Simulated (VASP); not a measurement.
Crystal: SiAs5.

```xyz
6
Lattice="5.8324 0.0000 0.0000 -2.9162 5.0510 0.0000 0.0000 0.0000 5.2693" Properties=species:S:1:pos:R:3 pbc="T T T"
Si    0.0000    0.0000    2.6346
As    3.8525    0.0000    0.0000
As   -1.9263    3.3364    0.0000
As    0.9900    1.7147    0.0000
As    0.0000    3.3673    2.6346
As    2.9162    1.6837    2.6346
```

* Program: VASP 6.6.1
* Task: relaxation of cell and atoms
* Functional: PBE
* Potentials or basis: VASP PAW PBE potentials, release 64 (Si, As)
* Cutoff: 600 eV
* k mesh: 3 × 3 × 4
* Occupations: gaussian, width 0.1 eV
* Spin: no spin polarisation

At the start: pressure -12.7 GPa; volume 25.87 Å³/atom.

Question: Where does the relaxation end?

Answer: Over 21 steps the energy falls by 458.0 meV/atom and the volume is 19.53 Å³/atom (-24.5 %); space group P-62m (No. 189, to 0.05 Å).

The path:
```csv
step,energy change (eV),largest force (eV/Å),pressure (GPa),volume (Å³)
1,0.0000,0.0494,-12.69,155.23
2,-2.2113,0.3243,-0.44,113.58
3,-2.2147,0.3457,0.21,112.46
4,-2.4063,0.3702,0.51,111.21
5,-2.3143,0.3891,5.33,107.85
6,-2.4488,0.4738,1.78,109.62
7,-2.4507,0.3934,0.85,110.59
8,-2.4603,0.4259,1.23,110.12
9,-2.4999,0.4691,-0.49,112.55
10,-2.5263,0.6452,-3.32,117.93
11,-2.5384,0.6598,-3.35,118.16
12,-2.5766,0.6896,-3.38,118.87
13,-2.6598,0.6388,-3.09,120.28
14,-2.6711,0.5156,-1.58,123.12
15,-2.7081,0.3075,-2.67,121.50
16,-2.7119,0.1115,-2.41,121.98
17,-2.7310,0.0906,-1.70,120.39
18,-2.7473,0.0517,-0.29,117.54
19,-2.7477,0.0454,-0.04,117.09
20,-2.7477,0.0467,-0.09,117.18
21,-2.7479,0.0349,-0.08,117.20
```

Final structure:
```
Si As
1.0
     5.07295    0.00000    0.00000
    -2.53647    4.39330    0.00000
     0.00000    0.00000    5.25856
Si As
1 5
Direct
  0.00000 0.00000 0.50000
  0.70948 0.00000 0.00000
  0.00000 0.70948 0.00000
  0.29052 0.29052 0.00000
  0.33333 0.66667 0.50000
  0.66667 0.33333 0.50000
```

Caveat: the k points lie up to 0.48 Å⁻¹ apart in the final cell; the volume moved by over 15 % at a fixed basis, so the end points are rough.

The PBE cell relaxation behind this (6 atoms in its input) took 5.3 min of wall time on one MPI rank of AMD EPYC 9R45 (Zen 5). The command was `mpirun -np 1 vasp_std > vasp.out`. The host was shared, so the time is rough.

Checking the settings:

There is a warning in the output of the VASP run above:

```
Your highest band is occupied at some k-points! Unless you are
performing a calculation for an insulator or semiconductor, without
unoccupied bands, you have included TOO FEW BANDS!! Please increase
the parameter NBANDS in file INCAR to ensure that the highest band
is unoccupied at all k-points. It is always recommended to include
a few unoccupied bands to accelerate the convergence of
molecular-dynamics runs (even for insulators or semiconductors),
since the presence of unoccupied bands improves wavefunction
prediction and helps to suppress 'band-crossings'.
```

With 18 bands the highest one wasn't always empty. A run without an empty band can't tell whether further states should be occupied, and if they should, its results are off.

So the calculation was run again with this line in the INCAR, all else as before:

```
NBANDS = 26
```

The warning no longer appears.

|  | first run | second run |
| --- | --- | --- |
| energy per atom, σ → 0 (eV) | -4.3357 | -4.3391 |
| relaxed volume per atom (Å³) | 19.53 | 19.56 |
| relaxed length of the first cell vector (Å) | 5.073 | 5.082 |
| relaxed length of the third cell vector (Å) | 5.259 | 5.247 |

With the change the energy per atom falls by 0.0034 eV. As far as this setting goes, the second run's values are the better ones. But the second run ends far from its input cell, whose plane waves it kept, so it should be relaxed again from there. The other settings and the input cell are as before, and weren't tested.

Both runs used VASP 6.6.1, the later one in a build with local bug fixes that don't change this comparison. The second took 7.6 min on one core of an Intel Xeon Platinum 8259CL, on a shared host.
